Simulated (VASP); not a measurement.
# MgO (P6_3/mmc) in VASP: notebook

Runs on MgO. Level: LDA. Tasks: single point.

Everything below comes from runs of VASP 6.6.1. Logs are shortened: lines on timing, memory, paths and dates and some standing lists are left out, and cuts for length are marked.

### 1 The cell of the first run

The structure is hexagonal, space group P6_3/mmc (No. 194). The conventional cell has a = 3.486 Å, b = 3.486 Å, c = 4.178 Å, α = 90.00°, β = 90.00°, γ = 120.00°. Mg (site symmetry -6m2) has 5 O at 2.01 to 2.09 Å within 2.7 Å. Within 2.7 Å of O (site symmetry -6m2) lie 5 Mg at 2.01 to 2.09 Å.

### 2 Single point, LDA

The input, INCAR:

```
ALGO     = Normal         # electronic algorithm
EDIFF    = 1E-6           # SCF threshold, eV
ENCUT    = 520            # plane-wave cutoff, eV
ISIF     = 2              # what is computed and relaxed
ISMEAR   = 0              # smearing method
LASPH    = T              # aspherical terms in the spheres
LCHARG   = T              # write CHGCAR
LELF     = T              # ELF
LREAL    = F              # projectors in reciprocal space
LVHAR    = T            
LWAVE    = F              # write WAVECAR
NBANDS   = 16             # bands
NELM     = 100            # most SCF steps
PREC     = Accurate       # precision mode
SIGMA    = 0.05           # smearing width, eV
```

The input, KPOINTS:

```
k-points
0
Gamma
  6 6 6
```

The input, POSCAR:

```
MgO
1.0
    3.4863778627      0.0000000000      0.0000000000
   -1.7431889314      3.0192917963      0.0000000000
    0.0000000000      0.0000000000      4.1780412200
Mg O
2 2
Direct
    0.6666666667      0.3333333333      0.7500000000
    0.3333333333      0.6666666667      0.2500000000
    0.6666666667      0.3333333333      0.2500000000
    0.3333333333      0.6666666667      0.7500000000
```

Potentials or basis: VASP PAW LDA potentials, release 64 (Mg, O).

Run with:

```sh
$ cat potpaw_LDA.64/Mg/POTCAR potpaw_LDA.64/O/POTCAR > POTCAR
$ mpirun -np 1 vasp_std > vasp.out
```

OUTCAR:

```text
EDIFF = 1E-6
   ENCUT = 520
   ISIF = 2
   ISMEAR = 0
   LASPH = T
   LREAL = F
   NELM = 100
   PREC = Accurate

 ion  position               nearest neighbor table
   1  0.667  0.333  0.750-   4 2.01   4 2.01   4 2.01   3 2.09   3 2.09   2 2.90   2 2.90   2 2.90
                             2 2.90   2 2.90   2 2.90
   2  0.333  0.667  0.250-   3 2.01   3 2.01   3 2.01   4 2.09   4 2.09   1 2.90   1 2.90   1 2.90
                             1 2.90   1 2.90   1 2.90
   3  0.667  0.333  0.250-   2 2.01   2 2.01   2 2.01   1 2.09   1 2.09
   4  0.333  0.667  0.750-   1 2.01   1 2.01   1 2.01   2 2.09   2 2.09

  LATTYP: Found a hexagonal cell.
 ALAT       =     3.4863778627
 C/A-ratio  =     1.1983902447

  Lattice vectors:

 A1 = (   3.4863778627,   0.0000000000,   0.0000000000)
 A2 = (  -1.7431889314,   3.0192917963,   0.0000000000)
 A3 = (   0.0000000000,   0.0000000000,   4.1780412200)

Analysis of symmetry for initial positions (statically):
=====================================================================
 Subroutine PRICEL returns:
 Original cell was already a primitive cell.

 Routine SETGRP: Setting up the symmetry group for a
 hexagonal supercell.

 Subroutine GETGRP returns: Found 24 space group operations
 (whereof 12 operations were pure point group operations)
 out of a pool of 24 trial point group operations.

The static configuration has the point symmetry D_3d.
 The point group associated with its full space group is D_6h.

Analysis of symmetry for dynamics (positions and initial velocities):
=====================================================================
 Subroutine PRICEL returns:
 Original cell was already a primitive cell.

 Routine SETGRP: Setting up the symmetry group for a
 hexagonal supercell.

 Subroutine GETGRP returns: Found 24 space group operations
 (whereof 12 operations were pure point group operations)
 out of a pool of 24 trial point group operations.

The dynamic configuration has the point symmetry D_3d.
 The point group associated with its full space group is D_6h.

 Subroutine INISYM returns: Found 24 space group operations
 (whereof 12 operations are pure point group operations),
 and found     1 'primitive' translations

----------------------------------------------------------------------------------------

                                     Primitive cell

  volume of cell :      43.9797

  direct lattice vectors                    reciprocal lattice vectors
     3.486377863  0.000000000  0.000000000     0.286830642  0.165601748  0.000000000
    -1.743188931  3.019291796  0.000000000     0.000000000  0.331203497  0.000000000
     0.000000000  0.000000000  4.178041220     0.000000000  0.000000000  0.239346609

  length of vectors
     3.486377863  3.486377863  4.178041220     0.331203497  0.331203497  0.239346609

  position of ions in fractional coordinates (direct lattice)
     0.666666667  0.333333333  0.750000000
     0.333333333  0.666666667  0.250000000
     0.666666667  0.333333333  0.250000000
     0.333333333  0.666666667  0.750000000

  ion indices of the primitive-cell ions
   primitive index   ion index
                 1           1
                 2           2
                 3           3
                 4           4

----------------------------------------------------------------------------------------

 KPOINTS: k-points

Automatic generation of k-mesh.
 Grid dimensions read from file:
 generate k-points for:    6    6    6

 Generating k-lattice:

  Cartesian coordinates                     Fractional coordinates (reciprocal lattice)
     0.047805107  0.027600291  0.000000000     0.166666667  0.000000000  0.000000000
     0.000000000  0.055200583  0.000000000     0.000000000  0.166666667  0.000000000
     0.000000000  0.000000000  0.039891102     0.000000000  0.000000000  0.166666667

  Length of vectors
     0.055200583  0.055200583  0.039891102

  Shift w.r.t. Gamma in fractional coordinates (k-lattice)
     0.000000000  0.000000000  0.000000000

 Subroutine IBZKPT returns following result:
 ===========================================

 Found     28 irreducible k-points:

 Following reciprocal coordinates:
            Coordinates               Weight
  0.000000  0.000000  0.000000      1.000000
  0.166667 -0.000000  0.000000      6.000000
  0.333333 -0.000000  0.000000      6.000000
  0.500000 -0.000000  0.000000      3.000000
  0.166667  0.166667  0.000000      6.000000
  0.333333  0.166667  0.000000     12.000000
[... 16 lines left out ...]
  0.166667 -0.000000  0.500000      6.000000
  0.333333 -0.000000  0.500000      6.000000
 [... further k-points ...]
   k-points           NKPTS =     28   k-points in BZ     NKDIM =     28   number of bands    NBANDS=     16
   number of dos      NEDOS =    301   number of ions     NIONS =      4
   total plane-waves  NPLWV =  25088
   dimension x,y,z NGX =    28 NGY =   28 NGZ =   32
   dimension x,y,z NGXF=    56 NGYF=   56 NGZF=   64
   ions per type =               2   2
   NGX,Y,Z   is equivalent  to a cutoff of  13.35, 13.35, 12.73 a.u.
   NGXF,Y,Z  is equivalent  to a cutoff of  26.70, 26.70, 25.47 a.u.
 SYSTEM =  unknown system
   PREC   = accura    normal or accurate (medium, high low for compatibility)
   ISTART =      0    job   : 0-new  1-cont  2-samecut
   ICHARG =      2    charge: 1-file 2-atom 10-const
   ISPIN  =      1    spin polarized calculation?
   LNONCOLLINEAR =      F non collinear calculations
   LSORBIT =      F    spin-orbit coupling
   LASPH  =      T    aspherical Exc in radial PAW
   ENCUT  =  520.0 eV  38.22 Ry    6.18 a.u.   6.48  6.48  7.77*2*pi/ulx,y,z
   NELM   =    100;   NELMIN=  2; NELMDL= -5     # of ELM steps
   EDIFF  = 0.1E-05   stopping-criterion for ELM
   LREAL  =      F    real-space projection
[... 7 lines left out ...]
   TEBEG  =    0.0;   TEEND  =   0.0 temperature during run
   PSTRESS=    0.0 pullay stress
   NELECT =      16.0000    total number of electrons
   NUPDOWN=      -1.0000    fix difference up-down
   EMIN   =  10.00;   EMAX   =-10.00  energy-range for DOS
   EFERMI =   0.00;   METHOD = LEGACY
   ISMEAR =     0;   SIGMA  =   0.05  broadening in eV -4-tet -1-fermi 0-gaus
   EFERMI_NEDOS =   21; number of points for ismear=-14 and -15
   IALGO  =     38    algorithm
   IMIX   =      4    mixing-type and parameters
     AMIX     =   0.40;   BMIX     =  1.00
     AMIX_MAG =   1.60;   BMIX_MAG =  1.00
  volume/ion in A,a.u.               =      10.99        74.20
  Fermi-wavevector in a.u.,A,eV,Ry     =   1.168685  2.208494 18.583167  1.365824
  Thomas-Fermi vector in A             =   2.305168
   LORBIT       =      0    0 simple, 1 ext, 2 COOP (PROOUT), +10 PAW based schemes
   GGA     = CA    functional components
   LHFCALC =     F    Hartree Fock is set to
   AEXX    =    0.0000 exact exchange contribution
   IVDW    =     0    specifies the selected vdW correction
   LEPSILON=     F    determine dielectric tensor
   LRPA    =     F    only Hartree local field effects (RPA)
 non-spin polarized calculation
 Gauss-broadening in eV      SIGMA  =   0.05
  energy-cutoff  :      520.00
  volume of cell :       43.98
 maximum number of plane-waves:      1204
 NGX is ok and might be reduce to    28
   NGX = 13   NGY = 13   NGZ = 15

 number of electron      15.9999999 magnetization

 Free energy of the ion-electron system (eV)
  ---------------------------------------------------
  ext. energy  EPLUGINS =         0.00000000
  ---------------------------------------------------
  free energy    TOTEN  =       -26.49673431 eV

  energy without entropy =      -26.49673431  energy(sigma->0) =      -26.49673431

 E-fermi :   1.9012     XC(G=0): -10.6013

 val. band max:        1.6800892615   @ k =   0.0000   0.0000   0.0000
 cond. band min:       5.0142084512   @ k =   0.0000   0.0000   0.0000
 fundamental gap:      3.3341191898
 Fermi energy:         1.9012184319

 k-point     1 :       0.0000    0.0000    0.0000
  band No.  band energies     occupation
      1     -14.9787      2.00000
      2     -13.5042      2.00000
      3      -2.0257      2.00000
      4      -0.0803      2.00000
      5      -0.0803      2.00000
      6       0.8686      2.00000
[... 8 lines left out ...]
     15      17.0376      0.00000
     16      17.0380      0.00000

 k-point     2 :       0.1667   -0.0000    0.0000
  band No.  band energies     occupation
      1     -14.8387      2.00000
      2     -13.5305      2.00000
      3      -1.8091      2.00000
      4      -0.5368      2.00000
      5      -0.2772      2.00000
      6       0.3248      2.00000
[... 8 lines left out ...]
     15      16.0313      0.00000
     16      16.2555      0.00000

 k-point     3 :       0.3333   -0.0000    0.0000
  band No.  band energies     occupation
      1     -14.4965      2.00000
      2     -13.6394      2.00000
      3      -1.5116      2.00000
      4      -1.2321      2.00000
      5      -0.5761      2.00000
      6      -0.1554      2.00000
[... 8 lines left out ...]
     15      15.5224      0.00000
     16      16.1163      0.00000

 k-point     4 :       0.5000   -0.0000    0.0000
  band No.  band energies     occupation
      1     -14.2419      2.00000
      2     -13.7747      2.00000
      3      -1.9473      2.00000
      4      -0.7335      2.00000
      5      -0.7008      2.00000
      6      -0.3140      2.00000
[... 8 lines left out ...]
     15      16.0898      0.00000
     16      16.2254      0.00000
[... 324 lines left out ...]
 k-point    22 :       0.0000    0.0000    0.5000
  band No.  band energies     occupation
      1     -14.2491      2.00000
      2     -14.2491      2.00000
      3      -0.7806      2.00000
      4      -0.7806      2.00000
      5       0.3743      2.00000
      6       0.3743      2.00000
[... 8 lines left out ...]
     15      17.2340      0.00000
     16      17.2340      0.00000

 k-point    23 :       0.1667   -0.0000    0.5000
  band No.  band energies     occupation
      1     -14.1745      2.00000
      2     -14.1745      2.00000
      3      -1.2772      2.00000
      4      -1.2772      2.00000
      5       0.3075      2.00000
      6       0.3075      2.00000
[... 8 lines left out ...]
     15      16.9697      0.00000
     16      16.9697      0.00000

 k-point    24 :       0.3333   -0.0000    0.5000
  band No.  band energies     occupation
      1     -14.0205      2.00000
      2     -14.0205      2.00000
      3      -1.9780      2.00000
      4      -1.9780      2.00000
      5       0.1790      2.00000
      6       0.1790      2.00000
[... 8 lines left out ...]
     15      16.3119      0.00000
     16      16.3119      0.00000

 [... further k-points ...]
[... 5 lines left out ...]
  --------------------------------------------------------------------------------------
  -------------------------------------------------------------------------------------
  Total       -1.5728992     -1.5728992     -1.5852493      0.0000000      0.0000000      0.0000000
  in kB      -57.3006059    -57.3006059    -57.7505194      0.0000000      0.0000000      0.0000000
  external PRESSURE =     -57.4505771 kB  Pullay stress =       0.0000000 kB

 VOLUME and BASIS-vectors are now :
 -----------------------------------------------------------------------------
  energy-cutoff  :      520.00
  volume of cell :       43.98
      direct lattice vectors                 reciprocal lattice vectors
     3.486377863  0.000000000  0.000000000     0.286830642  0.165601748  0.000000000
    -1.743188931  3.019291796  0.000000000     0.000000000  0.331203497  0.000000000
     0.000000000  0.000000000  4.178041220     0.000000000  0.000000000  0.239346609

 POSITION                                       TOTAL-FORCE (eV/Angst)
 -----------------------------------------------------------------------------------
      1.74319      1.00643      3.13353        -0.000000      0.000000      0.000000
     -0.00000      2.01286      1.04451        -0.000000      0.000000      0.000000
      1.74319      1.00643      1.04451         0.000000     -0.000000     -0.000000
     -0.00000      2.01286      3.13353         0.000000      0.000000     -0.000000
 -----------------------------------------------------------------------------------
    total drift:                               -0.000000      0.000000     -0.000000

  FREE ENERGIE OF THE ION-ELECTRON SYSTEM (eV)
  ---------------------------------------------------
  free  energy   TOTEN  =       -26.4967343111 eV

  energy  without entropy=      -26.4967343111  energy(sigma->0) =      -26.49673431
```

It took 11 s on 1 thread of Intel Xeon 6975P-C (Granite Rapids), shared host; peak memory 0.15 GiB.

Results:

```yaml
Free_energy: -26.4967 eV
Pressure: -5.7 GPa
Band_gap_on_the_k_mesh: 3.33 eV, direct
```

(Part 1 of 2 ends here.)
